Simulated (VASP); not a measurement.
# Re (P6_3/mmc) in VASP: settings compared

The runs below take Re through relaxation of cell and atoms, with revPBE+D4, BLYP+D3(BJ), BLYP+D4.

All numbers are computed with VASP 6.6.1; they aren't measurements. Logs are shortened: lines on timing, memory, paths and dates and some standing lists are left out, and cuts for length are marked.

## 1. The cell of the first run

Symmetry: P6_3/mmc, No. 194, hexagonal system. The conventional cell has a = 2.766 Å, b = 2.766 Å, c = 8.939 Å, α = 90.00°, β = 90.00°, γ = 120.00°. Within 3.6 Å of Re (site symmetry -6m2) lie 12 Re at 2.75 to 2.77 Å. Within 3.6 Å of Re (site symmetry -3m) lie 12 Re at 2.75 to 2.77 Å.

## 2. Relaxation of cell and atoms, revPBE+D4

File INCAR:

```
ALGO     = Normal         # electronic algorithm
EDIFF    = 1E-7           # SCF threshold, eV
EDIFFG   = -0.01          # ionic threshold
ENCUT    = 600            # plane-wave cutoff, eV
GGA      = RE             # functional
IBRION   = 2              # ionic algorithm
ISIF     = 3              # what is computed and relaxed
ISMEAR   = -1             # smearing method
IVDW     = 13             # dispersion correction
LASPH    = True           # aspherical terms in the spheres
LCHARG   = False          # write CHGCAR
LREAL    = False          # projectors in reciprocal space
LWAVE    = False          # write WAVECAR
NELM     = 100            # most SCF steps
NSW      = 60             # ionic steps
PREC     = Accurate       # precision mode
SIGMA    = 0.05           # smearing width, eV
```

File KPOINTS:

```
k-points
0
Gamma
  11 11 3
```

File POSCAR:

```
Re
1.0
    2.7663873939      0.0000000000      0.0000000000
   -1.3831936969      2.3957617598      0.0000000000
    0.0000000000      0.0000000000      8.9388451600
Re
4
Direct
    0.6666666667      0.3333333333      0.7500000000
    0.0000000000      0.0000000000      0.5000000000
    0.3333333333      0.6666666667      0.2500000000
    0.0000000000      0.0000000000      0.0000000000
```

Potentials or basis: VASP PAW PBE potentials, release 64 (Re).

Command:

```bash
cat potpaw_PBE.64/Re/POTCAR > POTCAR
mpirun -np 1 vasp_std > vasp.out
```

OUTCAR:

```text
EDIFF = 1E-7
   EDIFFG = -0.01
   ENCUT = 600
   GGA = RE
   IBRION = 2
   ISIF = 3
   ISMEAR = -1
   IVDW = 13
   LASPH = True
   LREAL = False
   NELM = 100
   NSW = 60
   PREC = Accurate

 ion  position               nearest neighbor table
   1  0.667  0.333  0.750-   2 2.75   4 2.75   2 2.75   4 2.75   2 2.75   4 2.75
   2  0.000  0.000  0.500-   1 2.75   3 2.75   3 2.75   1 2.75   1 2.75   3 2.75
   3  0.333  0.667  0.250-   2 2.75   4 2.75   2 2.75   4 2.75   2 2.75   4 2.75
   4  0.000  0.000  0.000-   1 2.75   3 2.75   3 2.75   1 2.75   1 2.75   3 2.75

  LATTYP: Found a hexagonal cell.
 ALAT       =     2.7663873939
 C/A-ratio  =     3.2312340563

  Lattice vectors:

 A1 = (   2.7663873939,   0.0000000000,   0.0000000000)
 A2 = (  -1.3831936969,   2.3957617598,   0.0000000000)
 A3 = (   0.0000000000,   0.0000000000,   8.9388451600)

Analysis of symmetry for initial positions (statically):
=====================================================================
 Subroutine PRICEL returns:
 Original cell was already a primitive cell.

 Routine SETGRP: Setting up the symmetry group for a
 hexagonal supercell.

 Subroutine GETGRP returns: Found 24 space group operations
 (whereof 12 operations were pure point group operations)
 out of a pool of 24 trial point group operations.

The static configuration has the point symmetry D_3d.
 The point group associated with its full space group is D_6h.

Analysis of symmetry for dynamics (positions and initial velocities):
=====================================================================
 Subroutine PRICEL returns:
 Original cell was already a primitive cell.

 Routine SETGRP: Setting up the symmetry group for a
 hexagonal supercell.

 Subroutine GETGRP returns: Found 24 space group operations
 (whereof 12 operations were pure point group operations)
 out of a pool of 24 trial point group operations.

The dynamic configuration has the point symmetry D_3d.
 The point group associated with its full space group is D_6h.

 Subroutine INISYM returns: Found 24 space group operations
 (whereof 12 operations are pure point group operations),
 and found     1 'primitive' translations

----------------------------------------------------------------------------------------

                                     Primitive cell

  volume of cell :      59.2431

  direct lattice vectors                    reciprocal lattice vectors
     2.766387394  0.000000000  0.000000000     0.361482272  0.208701887  0.000000000
    -1.383193697  2.395761760  0.000000000     0.000000000  0.417403774  0.000000000
     0.000000000  0.000000000  8.938845160     0.000000000  0.000000000  0.111871274

  length of vectors
     2.766387394  2.766387394  8.938845160     0.417403774  0.417403774  0.111871274

  position of ions in fractional coordinates (direct lattice)
     0.666666667  0.333333333  0.750000000
[... 72 lines left out ...]
 SYSTEM =  unknown system
   PREC   = accura    normal or accurate (medium, high low for compatibility)
   ISTART =      0    job   : 0-new  1-cont  2-samecut
   ICHARG =      2    charge: 1-file 2-atom 10-const
   ISPIN  =      1    spin polarized calculation?
   LNONCOLLINEAR =      F non collinear calculations
   LSORBIT =      F    spin-orbit coupling
   LASPH  =      T    aspherical Exc in radial PAW
   ENCUT  =  600.0 eV  44.10 Ry    6.64 a.u.   5.53  5.53 17.85*2*pi/ulx,y,z
   NELM   =    100;   NELMIN=  2; NELMDL= -5     # of ELM steps
   EDIFF  = 0.1E-06   stopping-criterion for ELM
   LREAL  =      F    real-space projection
   EDIFFG = -.1E-01   stopping-criterion for IOM
   NSW    =     60    number of steps for IOM
   IBRION =      2    ionic relax: 0-MD 1-quasi-New 2-CG
   NFREE  =      1    steps in history (QN), initial steepest desc. (CG)
   ISIF   =      3    stress and relaxation
   ISYM   =      2    0-nonsym 1-usesym 2-fastsym
   POTIM  = 0.5000    time-step for ionic-motion
   TEBEG  =    0.0;   TEEND  =   0.0 temperature during run
   PSTRESS=    0.0 pullay stress
   NELECT =      28.0000    total number of electrons
   NUPDOWN=      -1.0000    fix difference up-down
   EMIN   =  10.00;   EMAX   =-10.00  energy-range for DOS
   EFERMI =   0.00;   METHOD = LEGACY
   ISMEAR =    -1;   SIGMA  =   0.05  broadening in eV -4-tet -1-fermi 0-gaus
   EFERMI_NEDOS =   21; number of points for ismear=-14 and -15
   IALGO  =     38    algorithm
   IMIX   =      4    mixing-type and parameters
     AMIX     =   0.40;   BMIX     =  1.00
     AMIX_MAG =   1.60;   BMIX_MAG =  1.00
  volume/ion in A,a.u.               =      14.81        99.95
  Fermi-wavevector in a.u.,A,eV,Ry     =   1.275209  2.409796 22.125236  1.626159
  Thomas-Fermi vector in A             =   2.407934
   LORBIT       =      0    0 simple, 1 ext, 2 COOP (PROOUT), +10 PAW based schemes
   GGA     = RE    functional components
   LHFCALC =     F    Hartree Fock is set to
   AEXX    =    0.0000 exact exchange contribution
   IVDW    =    13    specifies the selected vdW correction
   LEPSILON=     F    determine dielectric tensor
   LRPA    =     F    only Hartree local field effects (RPA)
 conjugate gradient relaxation of ions
 non-spin polarized calculation
  energy-cutoff  :      600.00
  volume of cell :       59.24
 maximum number of plane-waves:      2016
 NGX is ok and might be reduce to    24
   NGX = 11   NGY = 11   NGZ = 35

--------------------------------------- Ionic step        1  -------------------------------------------

 number of electron      28.0000000 magnetization

 Free energy of the ion-electron system (eV)
  ---------------------------------------------------
  ext. energy  EPLUGINS =         0.00000000
  ---------------------------------------------------
  free energy    TOTEN  =       -47.76130591 eV

  energy without entropy =      -47.73695290  energy(sigma->0) =      -47.74912940

------------------------ aborting loop because EDIFF is reached ----------------------------------------

  DFT-D4 for vdW energy calculation

  Edisp (eV):   -4.05977
[... 243 lines left out ...]
--------------------------------------- Ionic step        7  -------------------------------------------

 number of electron      28.0000000 magnetization

 Free energy of the ion-electron system (eV)
  ---------------------------------------------------
  ext. energy  EPLUGINS =         0.00000000
  ---------------------------------------------------
  free energy    TOTEN  =       -47.72291696 eV

  energy without entropy =      -47.69879470  energy(sigma->0) =      -47.71085583

 E-fermi :   8.1083     XC(G=0): -13.7457

 val. band max:        8.1067115801   @ k =   0.3636   0.2727   0.3333
 cond. band min:       8.1626872641   @ k =   0.2727   0.0000   0.0000
 fundamental gap:      0.0559756840
 Fermi energy:         8.1082662766

 k-point     1 :       0.0000    0.0000    0.0000
  band No.  band energies     occupation
      1      -1.8866      2.00000
      2       0.4333      2.00000
      3       0.5113      2.00000
      4       1.3697      2.00000
      5       5.5387      2.00000
      6       5.6332      2.00000
[... 481 lines left out ...]
      5       4.0604      2.00000
      6       4.3475      2.00000
[... 10 lines left out ...]
     17       8.8578      0.00000
     18       9.1927      0.00000

 [... further k-points ...]

------------------------ aborting loop because EDIFF is reached ----------------------------------------

  DFT-D4 for vdW energy calculation

  Edisp (eV):   -4.11010
[... 27 lines left out ...]
  FREE ENERGIE OF THE ION-ELECTRON SYSTEM (eV)
  ---------------------------------------------------
  free  energy   TOTEN  =       -51.8330165398 eV

  energy  without entropy=      -51.8088942727  energy(sigma->0) =      -51.82095541

 reached required accuracy - stopping structural energy minimisation
```

OSZICAR:

```text
N       E                     dE             d eps       ncg     rms          rms(c)
DAV:   1     0.214630092507E+03    0.21463E+03   -0.13183E+04  2084   0.208E+03
DAV:   2    -0.142757702105E+02   -0.22891E+03   -0.21467E+03  2162   0.848E+02
DAV:   3    -0.435888080001E+02   -0.29313E+02   -0.26653E+02  2046   0.444E+02
[... 66 lines left out ...]
DAV:   2    -0.477229304732E+02    0.29626E-04   -0.12549E-04  2142   0.201E-01    0.722E-02
DAV:   3    -0.477229166950E+02    0.13778E-04   -0.37019E-05  2128   0.154E-01    0.134E-02
DAV:   4    -0.477229169896E+02   -0.29460E-06   -0.63617E-06  2148   0.548E-02    0.817E-03
DAV:   5    -0.477229167652E+02    0.22438E-06   -0.11163E-06  1294   0.303E-02    0.308E-03
DAV:   6    -0.477229169511E+02   -0.18590E-06   -0.11180E-06  1412   0.154E-02    0.376E-03
DAV:   7    -0.477229169641E+02   -0.13012E-07   -0.15612E-07   770   0.173E-02
   7 F= -.51833017E+02 E0= -.51820955E+02  d E =-.157139E-04
```

Wall time 1.9 min (1 thread of Intel Xeon 6975P-C (Granite Rapids), shared host); peak memory 0.22 GiB.

Results:

```yaml
Free_energy: -51.8330 eV
Relaxed_volume: 14.62 Å³/atom
Relaxed_cell: a = 2.754 Å, b = 2.754 Å, c = 8.905 Å, α = 90.00°, β = 90.00°, γ = 120.00°
Space_group_after_relaxing_to_0.05_Å: P6_3/mmc (No. 194)
Energy_gained_by_relaxing: 3.0 meV/atom
Ionic_steps: 7
Pressure_after_relaxing: 0.0 GPa
Dispersion_energy_per_atom: -1.028 eV
```

Stress tensor (GPa, compression positive):
```
-0.06  0.00  0.00
 0.00 -0.06  0.00
 0.00  0.00  0.04
```

The path:
```csv
step,energy change (eV),largest force (eV/Å),pressure (GPa),volume (Å³)
1,0.0000,0.0000,-4.91,59.24
2,0.2030,0.0000,23.71,55.43
3,-0.0119,0.0000,-0.10,58.50
4,-0.0119,0.0000,-0.01,58.49
5,-0.0119,0.0000,0.10,58.47
6,-0.0119,0.0000,-0.31,58.53
7,-0.0119,0.0000,-0.03,58.49
```

Final structure:
```xyz
4
Lattice="2.7539 0.0000 0.0000 -1.3770 2.3850 0.0000 0.0000 0.0000 8.9050" Properties=species:S:1:pos:R:3 pbc="T T T"
Re    1.3770    0.7950    6.6788
Re    0.0000    0.0000    4.4525
Re    0.0000    1.5900    2.2263
Re    0.0000    0.0000    0.0000
```

Caveat: the bands computed are all filled at some k points, so no gap is given; the PAW data sets were made with another functional, which shifts forces and pressure a little; spin-orbit coupling is left out, which moves the levels of the heavy elements.

## 3. Relaxation of cell and atoms, BLYP+D3(BJ)

File INCAR:

```
PREC     = Accurate       # precision mode
ENCUT    = 600            # plane-wave cutoff, eV
EDIFF    = 1E-7           # SCF threshold, eV
ISMEAR   = -1             # smearing method
SIGMA    = 0.05           # smearing width, eV
LREAL    = F              # projectors in reciprocal space
LASPH    = T              # aspherical terms in the spheres
NELM     = 80             # most SCF steps
ALGO     = Normal         # electronic algorithm
ISIF     = 3              # what is computed and relaxed
LWAVE    = F              # write WAVECAR
LCHARG   = F              # write CHGCAR
GGA      = B5             # functional
ALDAX    = 1.0          
AGGAX    = 1.0          
AGGAC    = 1.0          
ALDAC    = 0.0          
IVDW     = 12             # dispersion correction
VDW_S6   = 1.0          
VDW_S8   = 2.6996       
VDW_A1   = 0.4298       
VDW_A2   = 4.2359       
IBRION   = 2              # ionic algorithm
NSW      = 60             # ionic steps
EDIFFG   = -0.01          # ionic threshold
```

File KPOINTS:

```
regular mesh
0
Gamma
  11 11 3
```

POSCAR is that of step 2.

Potentials or basis: VASP PAW PBE potentials, release 64 (Re).

Command:

```bash
cat potpaw_PBE.64/Re/POTCAR > POTCAR
mpirun -np 1 vasp_std > vasp.out
```

Wall time 2.7 min (1 thread of Intel Xeon 6975P-C (Granite Rapids), shared host); peak memory 0.22 GiB.

Results (log left out):

| Quantity | Value |
| --- | --- |
| Free energy | -49.2235 eV |
| Relaxed volume | 14.87 Å³/atom |
| Relaxed cell | a = 2.771 Å, b = 2.771 Å, c = 8.945 Å, α = 90.00°, β = 90.00°, γ = 120.00° |
| Space group after relaxing (to 0.05 Å) | P6_3/mmc (No. 194) |
| Energy gained by relaxing | 0.3 meV/atom |
| Ionic steps | 5 |
| Pressure after relaxing | 0.0 GPa |
| Dispersion energy per atom | -1.576 eV |

Step by step:
| step | energy change (eV) | largest force (eV/Å) | pressure (GPa) | volume (Å³) |
| --- | --- | --- | --- | --- |
| 1 | 0.0000 | 0.0000 | 1.52 | 59.24 |
| 2 | 0.0168 | 0.0000 | -5.79 | 60.45 |
| 3 | -0.0012 | 0.0000 | -0.02 | 59.49 |
| 4 | -0.0012 | 0.0000 | 0.02 | 59.48 |
| 5 | -0.0012 | 0.0000 | 0.00 | 59.48 |

Final structure:
```
CELL_PARAMETERS angstrom
2.77112 0.00000 0.00000
-1.38556 2.39986 0.00000
0.00000 0.00000 8.94452
ATOMIC_POSITIONS crystal
Re 0.66667 0.33333 0.75000
Re 0.00000 0.00000 0.50000
Re 0.33333 0.66667 0.25000
Re 0.00000 0.00000 0.00000
```

Levels at points of the mesh, in eV from the Fermi level:
| k point | band 11 | band 12 | band 13 | band 14 | band 15 | band 16 | band 17 | band 18 |
| --- | --- | --- | --- | --- | --- | --- | --- | --- |
| (0.00, 0.00, 0.00) | -1.66 | -1.25 | -1.25 | -1.16 | -1.16 | 0.56 | 0.56 | 0.81 |

Caveat: the bands computed are all filled at some k points, so no gap is given; the PAW data sets were made with another functional, which shifts forces and pressure a little; spin-orbit coupling is left out, which moves the levels of the heavy elements.

## 4. Relaxation of cell and atoms, BLYP+D4

File INCAR:

```
PREC     = Accurate       # precision mode
ENCUT    = 600            # plane-wave cutoff, eV
EDIFF    = 1E-6           # SCF threshold, eV
ISMEAR   = -1             # smearing method
SIGMA    = 0.05           # smearing width, eV
LREAL    = False          # projectors in reciprocal space
LASPH    = True           # aspherical terms in the spheres
NELM     = 60             # most SCF steps
ALGO     = Normal         # electronic algorithm
ISIF     = 3              # what is computed and relaxed
LWAVE    = False          # write WAVECAR
LCHARG   = False          # write CHGCAR
GGA      = B5             # functional
ALDAX    = 1.0          
AGGAX    = 1.0          
AGGAC    = 1.0          
ALDAC    = 0.0          
IVDW     = 13             # dispersion correction
VDW_S6   = 1.0          
VDW_S8   = 2.34076671   
VDW_A1   = 0.44488865   
VDW_A2   = 4.0933009    
IBRION   = 2              # ionic algorithm
NSW      = 60             # ionic steps
EDIFFG   = -0.01          # ionic threshold
```

File KPOINTS:

```
Automatic mesh
0
Gamma
  11 11 3
```

POSCAR is that of step 3.

Command:

```bash
cat potpaw_PBE.64/Re/POTCAR > POTCAR
mpirun -np 1 vasp_std > vasp.out
```

It took 3.8 min on 1 thread of Intel Xeon 6975P-C (Granite Rapids), shared host; peak memory 0.21 GiB.

Results (log left out):

* Free energy: -48.2258 eV
* Relaxed volume: 15.01 Å³/atom
* Relaxed cell: a = 2.780 Å, b = 2.780 Å, c = 8.974 Å, α = 90.00°, β = 90.00°, γ = 120.00°
* Space group after relaxing (to 0.05 Å): P6_3/mmc (No. 194)
* Energy gained by relaxing: 3.3 meV/atom
* Ionic steps: 10
* Pressure after relaxing: 0.1 GPa
* Dispersion energy per atom: -1.313 eV

The path:
```csv
step,energy change (eV),largest force (eV/Å),pressure (GPa),volume (Å³)
1,0.0000,0.0000,5.19,59.24
2,0.1821,0.0000,-17.55,63.45
3,-0.0132,0.0000,-0.11,60.09
4,-0.0132,0.0000,-0.08,60.07
5,-0.0131,0.0000,0.24,60.03
6,-0.0131,0.0000,0.12,60.05
7,-0.0132,0.0000,0.08,60.05
8,-0.0132,0.0000,0.08,60.05
9,-0.0132,0.0000,0.08,60.05
10,-0.0132,0.0000,0.08,60.05
```

Final structure:
```
Re
1.0
     2.77975    0.00000    0.00000
    -1.38987    2.40733    0.00000
     0.00000    0.00000    8.97444
Re
4
Direct
  0.66667 0.33333 0.75000
  0.00000 0.00000 0.50000
  0.33333 0.66667 0.25000
  0.00000 0.00000 0.00000
```

Levels at points of the mesh, in eV from the Fermi level:
```tsv
k point	band 11	band 12	band 13	band 14	band 15	band 16	band 17	band 18
(0.00, 0.00, 0.00)	-1.64	-1.23	-1.23	-1.14	-1.14	0.56	0.56	0.79
```

Caveat: the bands computed are all filled at some k points, so no gap is given; the PAW data sets were made with another functional, which shifts forces and pressure a little; spin-orbit coupling is left out, which moves the levels of the heavy elements.

## 5. Summary

| level | pressure (GPa) | relaxed volume (Å³/atom) |
| --- | --- | --- |
| revPBE+D4 | 0.0 | 14.62 |
| BLYP+D3(BJ) | 0.0 | 14.87 |
| BLYP+D4 | 0.1 | 15.01 |

Alike in all rows: task relaxation of cell and atoms; potentials or basis VASP PAW PBE potentials, release 64 (Re); no spin polarisation; cell relaxed; k mesh 11 × 11 × 3; cutoff (eV) 600; smearing fermi-dirac 0.05 eV.

Caveats: the bands computed are all filled at some k points, so no gap is given; the PAW data sets were made with another functional, which shifts forces and pressure a little; spin-orbit coupling is left out, which moves the levels of the heavy elements.

Total energies depend on the potentials used, so only differences within one code and one set of settings carry meaning.

In VASP's log, the TOTEN of an electronic step leaves out the dispersion correction, which the final TOTEN includes.

Follow-up:

There is a warning in the output of some of the VASP runs behind these results:

```
Your highest band is occupied at some k-points! Unless you are
performing a calculation for an insulator or semiconductor, without
unoccupied bands, you have included TOO FEW BANDS!! Please increase
the parameter NBANDS in file INCAR to ensure that the highest band
is unoccupied at all k-points. It is always recommended to include
a few unoccupied bands to accelerate the convergence of
molecular-dynamics runs (even for insulators or semiconductors),
since the presence of unoccupied bands improves wavefunction
prediction and helps to suppress 'band-crossings'.
```

With so few bands the highest one wasn't always empty. A run without an empty band can't tell whether further states should be occupied, and if they should, its results are off.

The runs in the next table were repeated with the change shown and all else as before. The warning no longer appears. No other runs are compared here.

| run | change | quantity | first run | second run |
| --- | --- | --- | --- | --- |
| Re, BLYP+D4, 11×11×3 mesh | NBANDS default → 26 | relaxed volume per atom (Å³) | 15.01 | 15.02 |
| Re, BLYP+D3(BJ), 11×11×3 mesh | NBANDS default → 26 | relaxed volume per atom (Å³) | 14.87 | 14.87 |

The values in the table hardly move, which could only be known by checking.

All runs used VASP 6.6.1, the later ones in a build with local bug fixes. The second runs took 265 s to 274 s each on one core of an Intel Xeon, on a shared host.
